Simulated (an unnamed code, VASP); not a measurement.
# Cross-check of InAs between VASP and the unnamed code

One calculation is typed for both programs; each brings its own data sets. How far apart do they land? The cell is taken from a series of runs on this material, whose earlier steps may have relaxed, scaled, displaced or heated it; both programs get it as it stands.

Calculated with the unnamed code; plane waves, with VASP 6.6.1 beside it; PBE.

## (1) The structure

The cell holds 2 atoms: 1 In and 1 As. Cell: a = 4.317 Å, b = 4.317 Å, c = 25.000 Å, α = 90.0°, β = 90.0°, γ = 120.0°. Vacuum lies along c.

## (2) VASP: zone-centre phonons, PBE, pair 1

Second derivatives magnify differences that forces hide, and they need a tight electronic threshold.

Lines of VASP's logs that name or quote its potential files are left out.

The input, INCAR:

```
SYSTEM = InAs
PREC = Accurate
ENCUT = 500
EDIFF = 1E-08
NELM = 120
ISMEAR = 0
SIGMA = 0.01
LREAL = .FALSE.
ALGO = Normal
GGA = PE
NBANDS = 15
LORBIT = 11
LWAVE = .FALSE.
LCHARG = .FALSE.
ISIF = 2
LDIPOL = .TRUE.
IDIPOL = 3
DIPOL = 0.5 0.5 0.4
LVHAR = .TRUE.
IBRION = 8
LASPH = .TRUE.
GGA_COMPAT = .FALSE.
EFERMI = MIDGAP
NELMDL = -8
KPAR = 2
```

The input, POSCAR:

```
InAs
1.0
    4.3172440441      0.0000000000      0.0000000000
   -2.1586220221      3.7388430165      0.0000000000
    0.0000000000      0.0000000000     25.0000000000
In As
1 1
Direct
    0.3333333333      0.6666666667      0.4136708375
    0.6666666667      0.3333333333      0.3863291625
```

The input, KPOINTS:

```
Automatic mesh
0
Gamma
9 9 1
0 0 0
```

The projector-augmented-wave data sets are In_d and As (PBE family, release 64).

Command:

```console
$ mpirun -np 2 vasp_std
```

Numbers of over 12 decimals in the logs are rounded to 6 here.

What it wrote:

```text
[banner, memory and clock lines left out]
running    2 mpi-ranks, on    1 nodes
 distrk:  each k-point on    1 cores,    2 groups
 distr:  one band on    1 cores,    1 groups

 POSCAR found type information on POSCAR InAs
 POSCAR found :  2 types and       2 ions
 LDA part: xc-table for (Slater+PW92), standard interpolation
 POSCAR, INCAR and KPOINTS ok, starting setup
 FFT: planning ... GRIDC
 FFT: planning ... GRID_SOFT
 FFT: planning ... GRID
 WAVECAR not read
 entering main loop
       N       E                     dE             d eps       ncg     rms          rms(c)
DAV:   1     0.987895495100E+02    0.98790E+02   -0.63311E+03   424   0.785E+02
DAV:   2     0.232206344390E+01   -0.96467E+02   -0.93111E+02   451   0.206E+02
DAV:   3    -0.706137889683E+01   -0.93834E+01   -0.93336E+01   459   0.712E+01
DAV:   4    -0.736299318280E+01   -0.30161E+00   -0.30134E+00   458   0.161E+01
DAV:   5    -0.737562067212E+01   -0.12627E-01   -0.12627E-01   583   0.269E+00
DAV:   6    -0.737586387574E+01   -0.24320E-03   -0.24320E-03   490   0.266E-01
DAV:   7    -0.737586814531E+01   -0.42696E-05   -0.42694E-05   581   0.343E-02
DAV:   8    -0.737586825295E+01   -0.10764E-06   -0.10767E-06   526   0.502E-03    0.428E+00
DAV:   9    -0.695509637874E+01    0.42077E+00   -0.92877E-01   582   0.118E+01    0.231E+00
DAV:  10    -0.692038722456E+01    0.34709E-01   -0.24510E-01   493   0.318E+00    0.688E-01
DAV:  11    -0.691386521069E+01    0.65220E-02   -0.22685E-02   458   0.150E+00    0.303E-01
DAV:  12    -0.691146610911E+01    0.23991E-02   -0.43576E-03   507   0.419E-01    0.125E-01
DAV:  13    -0.691059397731E+01    0.87213E-03   -0.75198E-04   486   0.187E-01    0.792E-02
DAV:  14    -0.690977396020E+01    0.82002E-03   -0.89601E-04   465   0.153E-01    0.497E-02
[...]
DAV:  23    -0.691118686460E+01   -0.11190E-04   -0.48182E-07   395   0.183E-03    0.362E-04
DAV:  24    -0.691118847375E+01   -0.16092E-05   -0.38724E-08   381   0.773E-04    0.222E-04
DAV:  25    -0.691118902490E+01   -0.55115E-06   -0.93276E-09   352   0.305E-04    0.121E-04
DAV:  26    -0.691118916772E+01   -0.14281E-06   -0.13483E-09   313   0.283E-04    0.742E-05
DAV:  27    -0.691118923532E+01   -0.67609E-07   -0.61391E-11   334   0.117E-04    0.266E-05
DAV:  28    -0.691118925827E+01   -0.22947E-07    0.13057E-10   320   0.137E-04    0.413E-05
DAV:  29    -0.691118926975E+01   -0.11478E-07    0.80980E-10   355   0.124E-04    0.131E-05
DAV:  30    -0.691118927427E+01   -0.45200E-08    0.92455E-10   348   0.439E-05
   1 F= -.69111893E+01 E0= -.69111893E+01  d E =0.000000E+00
 Linear response reoptimize wavefunctions to high precision
DAV:   1    -0.691118927612E+01   -0.18524E-08    0.95333E-10   334   0.231E-05
DAV:   2    -0.691118927608E+01    0.37289E-10    0.97144E-10   362   0.115E-05
 Linear response DOF=           4
 Linear response progress:
  Degree of freedom:   1/  4
       N       E                     dE             d eps       ncg     rms          rms(c)
RMM:   1    -0.233396807713E+00   -0.23340E+00   -0.13256E-01  1653   0.464E+00
RMM:   2    -0.235651738419E+00   -0.22549E-02   -0.14183E-02  2134   0.106E+00    0.884E-02
RMM:   3    -0.235629941639E+00    0.21797E-04   -0.16814E-03  2245   0.326E-01    0.461E-02
RMM:   4    -0.235468807169E+00    0.16113E-03   -0.18111E-04  2367   0.114E-01    0.293E-02
RMM:   5    -0.235416084600E+00    0.52723E-04   -0.31554E-05  2353   0.453E-02    0.536E-03
RMM:   6    -0.235406427291E+00    0.96573E-05   -0.39308E-06  2526   0.185E-02    0.210E-03
RMM:   7    -0.235408963456E+00   -0.25362E-05   -0.16748E-06  2587   0.592E-03    0.158E-03
RMM:   8    -0.235408003219E+00    0.96024E-06   -0.16546E-06  2425   0.301E-03    0.553E-04
RMM:   9    -0.235407863557E+00    0.13966E-06   -0.22996E-07  2664   0.134E-03    0.421E-04
RMM:  10    -0.235407863551E+00    0.51019E-11   -0.22069E-08  2854   0.615E-04    0.562E-04
 first order change of Fermi-energy  -0.96248E+00
 force on displaced ion       1 direction 1 :  -8.750   0.000   0.000
 Linear response progress:
  Degree of freedom:   2/  4
       N       E                     dE             d eps       ncg     rms          rms(c)
RMM:   1    -0.239125128826E+00   -0.23913E+00    0.19472E-02   533   0.552E+00
RMM:   2    -0.245725300567E+00   -0.66002E-02   -0.16768E-02   671   0.101E+00    0.183E-01
RMM:   3    -0.239675702374E+00    0.60496E-02   -0.65651E-03   656   0.426E-01    0.568E-02
RMM:   4    -0.239096073305E+00    0.57963E-03   -0.12490E-03   722   0.199E-01    0.410E-02
RMM:   5    -0.239190696093E+00   -0.94623E-04   -0.19264E-04   650   0.790E-02    0.150E-02
RMM:   6    -0.239326817917E+00   -0.13612E-03   -0.59723E-05   659   0.466E-02    0.116E-02
RMM:   7    -0.239579740193E+00   -0.25292E-03   -0.26276E-05   695   0.269E-02    0.490E-03
RMM:   8    -0.239661310398E+00   -0.81570E-04   -0.13864E-05   647   0.155E-02    0.225E-03
RMM:   9    -0.239682737605E+00   -0.21427E-04   -0.91788E-06   665   0.103E-02    0.146E-03
RMM:  10    -0.239688283261E+00   -0.55457E-05   -0.61145E-06   702   0.698E-03    0.714E-04
RMM:  11    -0.239686075275E+00    0.22080E-05   -0.25123E-06   751   0.411E-03    0.548E-04
RMM:  12    -0.239681662754E+00    0.44125E-05   -0.50886E-07   692   0.235E-03    0.405E-04
RMM:  13    -0.239677131395E+00    0.45314E-05   -0.32793E-07   669   0.169E-03    0.197E-04
RMM:  14    -0.239674018128E+00    0.31133E-05   -0.88902E-08   688   0.920E-04    0.116E-04
RMM:  15    -0.239672843179E+00    0.11749E-05   -0.51055E-08   724   0.665E-04    0.440E-05
RMM:  16    -0.239672932196E+00   -0.89017E-07   -0.60697E-09   751   0.306E-04    0.111E-04
RMM:  17    -0.239672931263E+00    0.93317E-09   -0.23560E-09   782   0.133E-04    0.129E-04
 first order change of Fermi-energy   0.21221E+01
 force on displaced ion       1 direction 3 :  -0.000   0.000  -1.561
 Linear response progress:
  Degree of freedom:   3/  4
       N       E                     dE             d eps       ncg     rms          rms(c)
RMM:   1    -0.480270833247E-01   -0.48027E-01    0.52884E-02  2516   0.157E+00
RMM:   2    -0.436305987225E-01    0.43965E-02    0.23152E-03  2069   0.636E-01    0.113E-01
RMM:   3    -0.446305280891E-01   -0.99993E-03   -0.16821E-03  2180   0.232E-01    0.514E-02
RMM:   4    -0.448451958775E-01   -0.21467E-03   -0.14847E-04  2267   0.799E-02    0.149E-02
RMM:   5    -0.448970203656E-01   -0.51824E-04   -0.21724E-05  2443   0.319E-02    0.697E-03
RMM:   6    -0.448857513306E-01    0.11269E-04   -0.34798E-06  2380   0.126E-02    0.122E-03
RMM:   7    -0.448938855420E-01   -0.81342E-05   -0.60559E-07  2576   0.427E-03    0.107E-03
RMM:   8    -0.448956797614E-01   -0.17942E-05   -0.26443E-07  2545   0.172E-03    0.749E-04
RMM:   9    -0.448971042352E-01   -0.14245E-05    0.10404E-07  2194   0.892E-04    0.178E-04
RMM:  10    -0.448974976837E-01   -0.39345E-06   -0.64643E-08  2704   0.398E-04    0.797E-05
RMM:  11    -0.448975548748E-01   -0.57191E-07   -0.57689E-08  2388   0.171E-04    0.160E-05
RMM:  12    -0.448976681351E-01   -0.11326E-06    0.20447E-09  2709   0.722E-05    0.142E-05
RMM:  13    -0.448976910827E-01   -0.22948E-07    0.30983E-09  2649   0.287E-05    0.905E-06
RMM:  14    -0.448976893783E-01    0.17044E-08   -0.40163E-09  2546   0.124E-05    0.352E-06
 first order change of Fermi-energy   0.96251E+00
 force on displaced ion       2 direction 1 :  -8.765   0.001   0.001
 Linear response progress:
  Degree of freedom:   4/  4
       N       E                     dE             d eps       ncg     rms          rms(c)
RMM:   1    -0.564332648566E-01   -0.56433E-01    0.28583E-02   738   0.117E+00
RMM:   2    -0.554279716656E-01    0.10053E-02   -0.15968E-03   647   0.265E-01    0.845E-02
RMM:   3    -0.548150598674E-01    0.61291E-03   -0.12486E-03   652   0.184E-01    0.300E-02
RMM:   4    -0.548272484268E-01   -0.12189E-04   -0.13107E-04   707   0.761E-02    0.198E-02
RMM:   5    -0.548839584535E-01   -0.56710E-04   -0.17765E-05   669   0.297E-02    0.841E-03
RMM:   6    -0.549614090692E-01   -0.77451E-04   -0.73644E-06   680   0.153E-02    0.317E-03
RMM:   7    -0.550113575049E-01   -0.49948E-04   -0.21227E-06   679   0.761E-03    0.212E-03
RMM:   8    -0.550655129018E-01   -0.54155E-04   -0.20874E-06   701   0.545E-03    0.847E-04
RMM:   9    -0.550741128213E-01   -0.85999E-05   -0.80773E-07   657   0.330E-03    0.544E-04
RMM:  10    -0.550798124632E-01   -0.56996E-05   -0.10209E-06   725   0.228E-03    0.338E-04
RMM:  11    -0.550786910839E-01    0.11214E-05   -0.34711E-07   680   0.149E-03    0.315E-04
RMM:  12    -0.550773695670E-01    0.13215E-05   -0.15392E-07   693   0.862E-04    0.179E-04
RMM:  13    -0.550752746611E-01    0.20949E-05   -0.10969E-07   696   0.677E-04    0.616E-05
RMM:  14    -0.550743771213E-01    0.89754E-06   -0.12687E-08   684   0.313E-04    0.656E-05
[...]
RMM:  18    -0.550735398228E-01   -0.19206E-06    0.68581E-09   721   0.530E-05    0.864E-06
RMM:  19    -0.550737387016E-01   -0.19888E-06    0.10377E-08   740   0.277E-05    0.133E-05
RMM:  20    -0.550740697626E-01   -0.33106E-06   -0.96967E-09   735   0.308E-05    0.661E-06
RMM:  21    -0.550741318314E-01   -0.62069E-07   -0.17749E-09   714   0.112E-05    0.383E-06
RMM:  22    -0.550742439796E-01   -0.11215E-06   -0.11508E-08   668   0.126E-05    0.926E-07
RMM:  23    -0.550742668609E-01   -0.22881E-07    0.38834E-09   677   0.620E-06    0.925E-07
RMM:  24    -0.550742820897E-01   -0.15229E-07    0.41308E-09   669   0.621E-06    0.986E-07
RMM:  25    -0.550742810130E-01    0.10767E-08   -0.10091E-09   555   0.480E-06    0.852E-07
 first order change of Fermi-energy  -0.18247E+01
 force on displaced ion       2 direction 3 :   0.000   0.000  -2.911
 Linear response finished
```

Hardware: 2 MPI ranks of Intel Xeon Platinum 8488C (Sapphire Rapids), shared host.

OUTCAR, selected parts (step 2):

```text
ion  position               nearest neighbor table
   1  0.333  0.667  0.414-   2 2.58   2 2.58   2 2.58
   2  0.667  0.333  0.386-   1 2.58   1 2.58   1 2.58

  LATTYP: Found a hexagonal cell.
 ALAT       =     4.3172440441
 C/A-ratio  =     5.7907312500

 Subroutine GETGRP returns: Found  6 space group operations
 (whereof  6 operations were pure point group operations)

The static configuration has the point symmetry C_3v.

 Found     12 irreducible k-points:

   k-points           NKPTS =     12   k-points in BZ     NKDIM =     12   number of bands    NBANDS=     15

   dimension x,y,z NGX =    32 NGY =   32 NGZ =  192
   dimension x,y,z NGXF=    64 NGYF=   64 NGZF=  384

   ENCUT  =  500.0 eV  36.75 Ry    6.06 a.u.   7.87  7.87 45.58*2*pi/ulx,y,z

   NELECT =      18.0000    total number of electrons

 k-points in reciprocal lattice and weights: Automatic mesh
   0.00000000  0.00000000  0.00000000       0.012
   0.11111111 -0.00000000  0.00000000       0.074
   0.22222222 -0.00000000  0.00000000       0.074
   0.33333333 -0.00000000  0.00000000       0.074
   0.44444444 -0.00000000  0.00000000       0.074
   0.11111111  0.11111111  0.00000000       0.074
   0.22222222  0.11111111  0.00000000       0.148
   0.33333333  0.11111111  0.00000000       0.148
   0.44444444  0.11111111  0.00000000       0.074
   0.22222222  0.22222222  0.00000000       0.074
   0.33333333  0.22222222  0.00000000       0.148
   0.33333333  0.33333333  0.00000000       0.025

 dipolmoment           0.000000      0.000000     -0.088120 electrons x Angstroem

 average (electrostatic) potential at core
       1-104.4591       2 -57.3204

  Total        0.5659946      0.5659946     -0.0052680     -0.0000000      0.0000000     -0.0000000
  in kB        2.2471862      2.2471862     -0.0209158     -0.0000000      0.0000000     -0.0000000
  external PRESSURE =       1.4911522 kB  Pullay stress =       0.0000000 kB

  energy-cutoff  :      500.00
  volume of cell :      403.54
      direct lattice vectors                 reciprocal lattice vectors
     4.317244044  0.000000000  0.000000000     0.231629250  0.133731210  0.000000000
    -2.158622022  3.738843017  0.000000000     0.000000000  0.267462420  0.000000000
     0.000000000  0.000000000 25.000000000     0.000000000  0.000000000  0.040000000

 POSITION                                       TOTAL-FORCE (eV/Angst)
 -----------------------------------------------------------------------------------
     -0.00000      2.49256     10.34177        -0.000000      0.000000      0.004267
      2.15862      1.24628      9.65823         0.000000     -0.000000     -0.004267
 -----------------------------------------------------------------------------------
    total drift:                               -0.000000      0.000000      0.000405

 Eigenvectors and eigenvalues of the dynamical matrix
 ----------------------------------------------------

   1 f  =    6.871434 THz    43.174494 2PiTHz  229.206373 cm-1    28.417956 meV
             X         Y         Z           dx          dy          dz
     -0.000000  2.492562 10.341771    -0.541022    0.318962   -0.000000
      2.158622  1.246281  9.658229     0.670350   -0.395208    0.000000

   2 f  =    6.871434 THz    43.174494 2PiTHz  229.206373 cm-1    28.417956 meV
             X         Y         Z           dx          dy          dz
     -0.000000  2.492562 10.341771    -0.318962   -0.541022    0.000000
      2.158622  1.246281  9.658229     0.395208    0.670350   -0.000000

   3 f  =    3.613692 THz    22.705494 2PiTHz  120.539778 cm-1    14.945021 meV
             X         Y         Z           dx          dy          dz
     -0.000000  2.492562 10.341771    -0.000000   -0.000000   -0.517654
      2.158622  1.246281  9.658229    -0.000000   -0.000000    0.855590

   4 f/i=    0.002961 THz     0.018607 2PiTHz    0.098782 cm-1     0.012247 meV
             X         Y         Z           dx          dy          dz
     -0.000000  2.492562 10.341771    -0.534721    0.565361    0.000000
      2.158622  1.246281  9.658229    -0.431559    0.456287    0.000000

   5 f/i=    0.002961 THz     0.018607 2PiTHz    0.098782 cm-1     0.012247 meV
             X         Y         Z           dx          dy          dz
     -0.000000  2.492562 10.341771     0.565361    0.534721    0.000000
      2.158622  1.246281  9.658229     0.456287    0.431559    0.000000

   6 f/i=    0.492173 THz     3.092413 2PiTHz   16.417117 cm-1     2.035462 meV
             X         Y         Z           dx          dy          dz
     -0.000000  2.492562 10.341771     0.000000    0.000000   -0.855590
      2.158622  1.246281  9.658229     0.000000    0.000000   -0.517654

 ELASTIC MODULI CONTR FROM IONIC RELAXATION (kBar)
 Direction    XX          YY          ZZ          XY          YZ          ZX
 --------------------------------------------------------------------------------
 XX        -309.2151   -246.5734   -235.4813      0.0000    -19.3477      0.0000
 YY        -246.5734   -309.2151   -235.4813      0.0000     19.3477     -0.0000
 ZZ        -235.4813   -235.4813   -199.5415      0.0000      0.0000      0.0000
 XY           0.0000      0.0000      0.0000    -31.3209     -0.0000    -24.0522
 YZ         -19.3477     19.3477      0.0000     -0.0000    -11.9516      0.0000
 ZX           0.0000     -0.0000      0.0000    -24.0522      0.0000    -18.4703
 --------------------------------------------------------------------------------

 vacuum level on the upper side and lower side of the slab         0.737         1.725
```

The gap is read on the k-mesh alone, so it is an upper bound where the band edges lie off the mesh. Energies printed during the response cycles are not total energies of the cell.

## Rerun: the dipole correction in a response run

The input of VASP's phonon run in step 2 combines linear response (IBRION = 8) with the dipole correction (LDIPOL). VASP doesn't warn of that, but in this version the combination can spoil the modes that move atoms along the normal. The modes show it: a free slab can be moved in any direction at no cost, so three of them must be zero, yet only two lie within 10 cm⁻¹ of zero.

The rerun leaves the dipole correction out. Changes to INCAR:

```diff
-LDIPOL = .TRUE.
-IDIPOL = 3
-DIPOL = 0.5 0.5 0.4
-LVHAR = .TRUE.
-KPAR = 2
+KPAR = 4
```

KPAR shares the k points among the ranks. The runs of the test:

| run | LDIPOL |
| --- | --- |
| first run | on |
| rerun | off |
| finite displacements | on |

The modes in cm⁻¹, with imaginary ones negative and each column sorted, so that a row need not be the same vibration throughout:

| no. | first run | rerun | finite displacements |
| --- | --- | --- | --- |
| 1 | -16.4 | 0.0 | 0.0 |
| 2 | -0.1 | 0.0 | 0.0 |
| 3 | -0.1 | 0.0 | 0.0 |
| 4 | 120.5 | 123.2 | 123.3 |
| 5 | 229.2 | 229.2 | 229.3 |
| 6 | 229.2 | 229.2 | 229.3 |

Finite displacements (IBRION = 6) are an independent check, and do work with the dipole correction. Row by row, the rerun and that check differ by at most 0.2 cm⁻¹. Differences are taken before rounding. The first run was on 2 MPI ranks of Intel Xeon Platinum 8488C (Sapphire Rapids), shared host. The new runs used another build of VASP 6.6.1, on 4 MPI ranks of AMD EPYC (Zen 4) in a virtual machine, shared host.

Row by row, the first run and the rerun differ most at no. 1 (-16.4 against 0.0 cm⁻¹). These values supersede the first ones. Other numbers and conclusions above still rest on the first settings, and may be off too.

[end of part 1 of 3]

[Lines on the potential files, build, host, timing and source positions are cut from VASP's logs without a mark.]

[Logs are printed without paths, hosts, clocks, repeated set-up lines and the standing remarks that a program may print on its own settings, such as how far it seeks lower states.]

[Hosts, paths, dates, database ids (printed as entryN), source tags and the programs' standing remarks are cut or masked in the printed files.]

[VASP runs that did not converge can be left out without a line of their own.]
